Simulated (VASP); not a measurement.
# HPt4 in VASP: relaxation of the atoms with PBEsol

Aim: the relaxation of the atoms of HPt4 with PBEsol.

Program: VASP 6.6.1. These are calculated values, not measurements. Logs are shortened: lines on timing, memory, paths and dates and some standing lists are left out, and cuts for length are marked.

### Step 1. The cell of the first run

The cell holds a slab with vacuum, 5 atoms: a = 2.770 Å, b = 2.770 Å, c = 25.786 Å, α = 90.00°, β = 90.00°, γ = 120.00°.

### Step 2. Relaxation of the atoms, PBEsol

Contents of INCAR:

```
ALGO = Normal
DIPOL = 0.5 0.5 0.491
EDIFF = 1E-7
EDIFFG = -0.03
ENCUT = 520
GGA = PS
IBRION = 2
IDIPOL = 3
ISIF = 2
ISMEAR = 0
LASPH = T
LCHARG = F
LDIPOL = T
LREAL = F
LWAVE = F
NELM = 80
NSW = 90
PREC = Accurate
SIGMA = 0.1
```

Contents of KPOINTS:

```
k-points
0
Gamma
  12 12 1
```

Contents of POSCAR:

```
HPt4
1.0
    2.7704872837      0.0000000000      0.0000000000
   -1.3852436419      2.3993123686      0.0000000000
    0.0000000000      0.0000000000     25.7862801841
Pt H
4 1
Selective dynamics
Direct
    0.6666666667      0.3333333333      0.3296326550  F F F
    0.3333333333      0.6666666667      0.4173573434  F F F
    0.0000000000      0.0000000000      0.5040837654  T T T
    0.6666666667      0.3333333333      0.5920075958  T T T
    0.0000000000      0.0000000000      0.6106221457  T T T
```

Potentials or basis: VASP PAW PBE potentials, release 64 (Pt, H).

Command:

```sh
cat potpaw_PBE.64/Pt/POTCAR potpaw_PBE.64/H/POTCAR > POTCAR
mpirun -np 1 vasp_std > vasp.out
```

OUTCAR:

```text
EDIFF = 1E-7
   EDIFFG = -0.03
   ENCUT = 520
   GGA = PS
   IBRION = 2
   ISIF = 2
   ISMEAR = 0
   LASPH = T
   LREAL = F
   NELM = 80
   NSW = 90
   PREC = Accurate

 ion  position               nearest neighbor table
   1  0.667  0.333  0.330-   2 2.77   2 2.77   2 2.77
   2  0.333  0.667  0.417-   3 2.75   3 2.75   3 2.75   1 2.77   1 2.77   1 2.77
   3  0.000  0.000  0.504-   2 2.75   2 2.75   2 2.75   4 2.77   4 2.77   4 2.77
   4  0.667  0.333  0.592-   5 1.67   5 1.67   5 1.67   3 2.77   3 2.77   3 2.77
   5  0.000  0.000  0.611-   4 1.67   4 1.67   4 1.67

  LATTYP: Found a hexagonal cell.
 ALAT       =     2.7704872837
 C/A-ratio  =     9.3074890962

  Lattice vectors:

 A1 = (   2.7704872837,   0.0000000000,   0.0000000000)
 A2 = (  -1.3852436419,   2.3993123686,   0.0000000000)
 A3 = (   0.0000000000,   0.0000000000,  25.7862801841)

Analysis of symmetry for initial positions (statically):
=====================================================================
 Subroutine PRICEL returns:
 Original cell was already a primitive cell.

 Routine SETGRP: Setting up the symmetry group for a
 hexagonal supercell.

 Subroutine GETGRP returns: Found  6 space group operations
 (whereof  6 operations were pure point group operations)
 out of a pool of 24 trial point group operations.

The static configuration has the point symmetry C_3v.

Analysis of symmetry for dynamics (positions and initial velocities):
=====================================================================
 Subroutine PRICEL returns:
 Original cell was already a primitive cell.

 Routine SETGRP: Setting up the symmetry group for a
 hexagonal supercell.

 Subroutine GETGRP returns: Found  6 space group operations
 (whereof  6 operations were pure point group operations)
 out of a pool of 24 trial point group operations.

The dynamic configuration has the point symmetry C_3v.

Analysis of constrained symmetry for selective dynamics:
=====================================================================
 Subroutine PRICEL returns:
 Original cell was already a primitive cell.

 Routine SETGRP: Setting up the symmetry group for a
 hexagonal supercell.

 Subroutine GETGRP returns: Found  6 space group operations
 (whereof  6 operations were pure point group operations)
 out of a pool of 24 trial point group operations.

The constrained configuration has the point symmetry C_3v.

 Subroutine INISYM returns: Found  6 space group operations
 (whereof  6 operations are pure point group operations),
 and found     1 'primitive' translations

----------------------------------------------------------------------------------------

                                     Primitive cell

  volume of cell :     171.4082

  direct lattice vectors                    reciprocal lattice vectors
     2.770487284  0.000000000  0.000000000     0.360947334  0.208393041  0.000000000
    -1.385243642  2.399312369  0.000000000     0.000000000  0.416786081  0.000000000
     0.000000000  0.000000000 25.786280184     0.000000000  0.000000000  0.038780312

  length of vectors
     2.770487284  2.770487284 25.786280184     0.416786081  0.416786081  0.038780312

  position of ions in fractional coordinates (direct lattice)
     0.666666667  0.333333333  0.329632655
     0.333333333  0.666666667  0.417357343
     0.000000000  0.000000000  0.504083765
     0.666666667  0.333333333  0.592007596
     0.000000000  0.000000000  0.610622146

  ion indices of the primitive-cell ions
   primitive index   ion index
                 1           1
                 2           2
                 3           3
                 4           4
                 5           5

----------------------------------------------------------------------------------------

 KPOINTS: k-points

Automatic generation of k-mesh.
 Grid dimensions read from file:
 generate k-points for:   12   12    1

 Generating k-lattice:

  Cartesian coordinates                     Fractional coordinates (reciprocal lattice)
     0.030078945  0.017366087  0.000000000     0.083333333  0.000000000  0.000000000
     0.000000000  0.034732173  0.000000000     0.000000000  0.083333333  0.000000000
     0.000000000  0.000000000  0.038780312     0.000000000  0.000000000  1.000000000

  Length of vectors
     0.034732173  0.034732173  0.038780312

  Shift w.r.t. Gamma in fractional coordinates (k-lattice)
     0.000000000  0.000000000  0.000000000

 Subroutine IBZKPT returns following result:
 ===========================================

 Found     19 irreducible k-points:

 Following reciprocal coordinates:
            Coordinates               Weight
  0.000000  0.000000  0.000000      1.000000
  0.083333  0.000000  0.000000      6.000000
  0.166667 -0.000000  0.000000      6.000000
  0.250000  0.000000  0.000000      6.000000
  0.333333  0.000000  0.000000      6.000000
  0.416667 -0.000000  0.000000      6.000000
[... 11 lines left out ...]
  0.333333  0.250000  0.000000     12.000000
  0.333333  0.333333  0.000000      2.000000
   k-points           NKPTS =     19   k-points in BZ     NKDIM =     19   number of bands    NBANDS=     24
   number of dos      NEDOS =    301   number of ions     NIONS =      5
   total plane-waves  NPLWV = 110592
   dimension x,y,z NGX =    24 NGY =   24 NGZ =  192
   dimension x,y,z NGXF=    48 NGYF=   48 NGZF=  384
   ions per type =               4   1
   NGX,Y,Z   is equivalent  to a cutoff of  14.40, 14.40, 12.38 a.u.
   NGXF,Y,Z  is equivalent  to a cutoff of  28.80, 28.80, 24.76 a.u.
 SYSTEM =  unknown system
   PREC   = accura    normal or accurate (medium, high low for compatibility)
   ISTART =      0    job   : 0-new  1-cont  2-samecut
   ICHARG =      2    charge: 1-file 2-atom 10-const
   ISPIN  =      1    spin polarized calculation?
   LNONCOLLINEAR =      F non collinear calculations
   LSORBIT =      F    spin-orbit coupling
   LASPH  =      T    aspherical Exc in radial PAW
   ENCUT  =  520.0 eV  38.22 Ry    6.18 a.u.   5.15  5.15 47.95*2*pi/ulx,y,z
   NELM   =     80;   NELMIN=  2; NELMDL= -5     # of ELM steps
   EDIFF  = 0.1E-06   stopping-criterion for ELM
   LREAL  =      F    real-space projection
   EDIFFG = -.3E-01   stopping-criterion for IOM
   NSW    =     90    number of steps for IOM
   IBRION =      2    ionic relax: 0-MD 1-quasi-New 2-CG
   NFREE  =      1    steps in history (QN), initial steepest desc. (CG)
   ISIF   =      2    stress and relaxation
   ISYM   =      2    0-nonsym 1-usesym 2-fastsym
   POTIM  = 0.5000    time-step for ionic-motion
   TEBEG  =    0.0;   TEEND  =   0.0 temperature during run
   PSTRESS=    0.0 pullay stress
   NELECT =      41.0000    total number of electrons
   NUPDOWN=      -1.0000    fix difference up-down
   EMIN   =  10.00;   EMAX   =-10.00  energy-range for DOS
   EFERMI =   0.00;   METHOD = LEGACY
   ISMEAR =     0;   SIGMA  =   0.10  broadening in eV -4-tet -1-fermi 0-gaus
   EFERMI_NEDOS =   21; number of points for ismear=-14 and -15
   IALGO  =     38    algorithm
   IMIX   =      4    mixing-type and parameters
     AMIX     =   0.40;   BMIX     =  1.00
     AMIX_MAG =   1.60;   BMIX_MAG =  1.00
  volume/ion in A,a.u.               =      34.28       231.34
  Fermi-wavevector in a.u.,A,eV,Ry     =   1.016231  1.920397 14.051069  1.032724
  Thomas-Fermi vector in A             =   2.149562
   LORBIT       =      0    0 simple, 1 ext, 2 COOP (PROOUT), +10 PAW based schemes
   GGA     = PS    functional components
   LHFCALC =     F    Hartree Fock is set to
   AEXX    =    0.0000 exact exchange contribution
   IVDW    =     0    specifies the selected vdW correction
   LEPSILON=     F    determine dielectric tensor
   LRPA    =     F    only Hartree local field effects (RPA)
 conjugate gradient relaxation of ions
 non-spin polarized calculation
 Gauss-broadening in eV      SIGMA  =   0.10
  energy-cutoff  :      520.00
  volume of cell :      171.41
 maximum number of plane-waves:      4634
 NGX is ok and might be reduce to    24
   NGX = 11   NGY = 11   NGZ = 95

--------------------------------------- Ionic step        1  -------------------------------------------

 number of electron      41.0000004 magnetization

 Free energy of the ion-electron system (eV)
  ---------------------------------------------------
  ext. energy  EPLUGINS =         0.00000000
  ---------------------------------------------------
  free energy    TOTEN  =       -29.64752198 eV

  energy without entropy =      -29.60954721  energy(sigma->0) =      -29.62853459

------------------------ aborting loop because EDIFF is reached ----------------------------------------

  FORCE on cell =-STRESS in cart. coord.  units (eV):
  Direction    XX          YY          ZZ          XY          YZ          ZX
  --------------------------------------------------------------------------------------
  -------------------------------------------------------------------------------------
  Total        2.1889148      2.1889148      3.1749480     -0.0000000      0.0000000      0.0000000
  in kB       20.4601016     20.4601016     29.6766957     -0.0000000      0.0000000      0.0000000
  external PRESSURE =      23.5322996 kB  Pullay stress =       0.0000000 kB
[... 98 lines left out ...]
  FREE ENERGIE OF THE ION-ELECTRON SYSTEM (eV)
  ---------------------------------------------------
  free  energy   TOTEN  =       -30.0401721141 eV

  energy  without entropy=      -30.0039145044  energy(sigma->0) =      -30.02204331

 dipolmoment           0.000000      0.000000      0.008918 electrons x Angstroem

[... ionic steps 4 to 11 ...]

--------------------------------------- Ionic step       12  -------------------------------------------

 number of electron      41.0000003 magnetization

------------------------ aborting loop because EDIFF is reached ----------------------------------------

  FORCE on cell =-STRESS in cart. coord.  units (eV):
  Direction    XX          YY          ZZ          XY          YZ          ZX
  --------------------------------------------------------------------------------------
  -------------------------------------------------------------------------------------
  Total       -3.0433777     -3.0433777      0.1229966      0.0000000      0.0000000     -0.0000000
  in kB      -28.4468892    -28.4468892      1.1496671      0.0000000      0.0000000     -0.0000000
  external PRESSURE =     -18.5813704 kB  Pullay stress =       0.0000000 kB
[... 63 lines left out ...]
  energy  without entropy=      -30.1287720315  energy(sigma->0) =      -30.14670411

--------------------------------------- Ionic step       14  -------------------------------------------

 number of electron      41.0000003 magnetization

 dipolmoment           0.000000      0.000000     -0.023336 electrons x Angstroem

 Free energy of the ion-electron system (eV)
  ---------------------------------------------------
  ext. energy  EPLUGINS =         0.00000000
  ---------------------------------------------------
  free energy    TOTEN  =       -30.16481563 eV

  energy without entropy =      -30.12896842  energy(sigma->0) =      -30.14689203

 E-fermi :   0.4628     XC(G=0):  -5.6157

 val. band max:        0.4569553109   @ k =   0.2500   0.0000   0.0000
 cond. band min:       0.4833362455   @ k =   0.3333   0.0833   0.0000
 fundamental gap:      0.0263809345
 Fermi energy:         0.4628422395

 k-point     1 :       0.0000    0.0000    0.0000
  band No.  band energies     occupation
      1      -9.8789      2.00000
      2      -8.8820      2.00000
      3      -7.4290      2.00000
      4      -6.7061      2.00000
      5      -3.5891      2.00000
      6      -3.5215      2.00000
[... 502 lines left out ...]
     23       5.3015      0.00000
     24       5.7334      0.00000

------------------------ aborting loop because EDIFF is reached ----------------------------------------

 vacuum level on the upper side and lower side of the slab       (xc-potential included)        -0.320         0.302

  FORCE on cell =-STRESS in cart. coord.  units (eV):
  Direction    XX          YY          ZZ          XY          YZ          ZX
  --------------------------------------------------------------------------------------
  -------------------------------------------------------------------------------------
  Total       -3.0473139     -3.0473139      0.1310210      0.0000000      0.0000000      0.0000000
  in kB      -28.4836816    -28.4836816      1.2246720      0.0000000      0.0000000      0.0000000
  external PRESSURE =     -18.5808971 kB  Pullay stress =       0.0000000 kB

 VOLUME and BASIS-vectors are now :
 -----------------------------------------------------------------------------
  energy-cutoff  :      520.00
  volume of cell :      171.41
      direct lattice vectors                 reciprocal lattice vectors
     2.770487284  0.000000000  0.000000000     0.360947334  0.208393041  0.000000000
    -1.385243642  2.399312369  0.000000000     0.000000000  0.416786081  0.000000000
     0.000000000  0.000000000 25.786280184     0.000000000  0.000000000  0.038780312
[... 11 lines left out ...]
  FREE ENERGIE OF THE ION-ELECTRON SYSTEM (eV)
  ---------------------------------------------------
  free  energy   TOTEN  =       -30.1648156346 eV

  energy  without entropy=      -30.1289684224  energy(sigma->0) =      -30.14689203

 reached required accuracy - stopping structural energy minimisation

 vacuum level on the upper side and lower side of the slab         5.631         6.268
```

Wall time 45 min (1 thread of Intel Xeon 8259CL, shared host); peak memory 0.37 GiB.

What came out:

```yaml
Free_energy: -30.1648 eV
Energy_gained_by_relaxing: 103.5 meV/atom
Ionic_steps: 14
```

The path:
```
step  energy change (eV)  largest force on free atoms (eV/Å)  pressure (GPa)
   1              0.0000                              1.8186            2.35
   2             -0.2075                              1.5201            2.00
   3             -0.3927                              0.4819            1.48
   4             -0.3944                              0.6000            1.44
   5             -0.4220                              0.3839            1.00
   6             -0.4618                              0.9260           -0.14
   7             -0.4809                              0.6919           -0.44
   8             -0.5112                              0.1656           -1.25
   9             -0.5131                              0.2318           -1.47
  10             -0.5131                              0.2395           -1.49
  11             -0.5155                              0.1442           -1.63
  12             -0.5171                              0.0476           -1.86
  13             -0.5171                              0.0503           -1.85
  14             -0.5173                              0.0281           -1.86
```

Final structure:
```yaml
crystal:
  lattice:
    - [2.77049, 0.00000, 0.00000]
    - [-1.38524, 2.39931, 0.00000]
    - [0.00000, 0.00000, 25.78628]
  atoms:
    - { symbol: Pt, position: [0.66667, 0.33333, 0.32963] }
    - { symbol: Pt, position: [0.33333, 0.66667, 0.41736] }
    - { symbol: Pt, position: [0.00000, 0.00000, 0.50506] }
    - { symbol: Pt, position: [0.66667, 0.33333, 0.59615] }
    - { symbol: H, position: [0.00000, 0.00000, 0.63211] }
```

Caveat: the highest band isn't always empty, so the run may have too few bands; the PAW data sets were made with another functional, which shifts forces and pressure a little; spin-orbit coupling is left out, which moves the levels of the heavy elements.

Follow-up:

The output of the VASP run above holds a warning:

```
Your highest band is occupied at some k-points! Unless you are
performing a calculation for an insulator or semiconductor, without
unoccupied bands, you have included TOO FEW BANDS!! Please increase
the parameter NBANDS in file INCAR to ensure that the highest band
is unoccupied at all k-points. It is always recommended to include
a few unoccupied bands to accelerate the convergence of
molecular-dynamics runs (even for insulators or semiconductors),
since the presence of unoccupied bands improves wavefunction
prediction and helps to suppress 'band-crossings'.
```

With 24 bands the highest one wasn't always empty. A run without an empty band can't tell whether further states should be occupied, and if they should, its results are off.

The run was repeated with this line in the INCAR, and nothing else changed:

```
NBANDS = 34
```

The warning no longer appears.

|  | first run | second run |
| --- | --- | --- |
| energy per atom, σ → 0 (eV) | -6.0294 | -6.0294 |
| pressure (GPa) | -1.86 | -1.86 |

Here the values hardly move, which could only be known by checking.

Both runs used VASP 6.6.1, the later one in a build with local bug fixes. The second took 22 min on one core of an Intel Xeon 6975P-C, on a shared host.
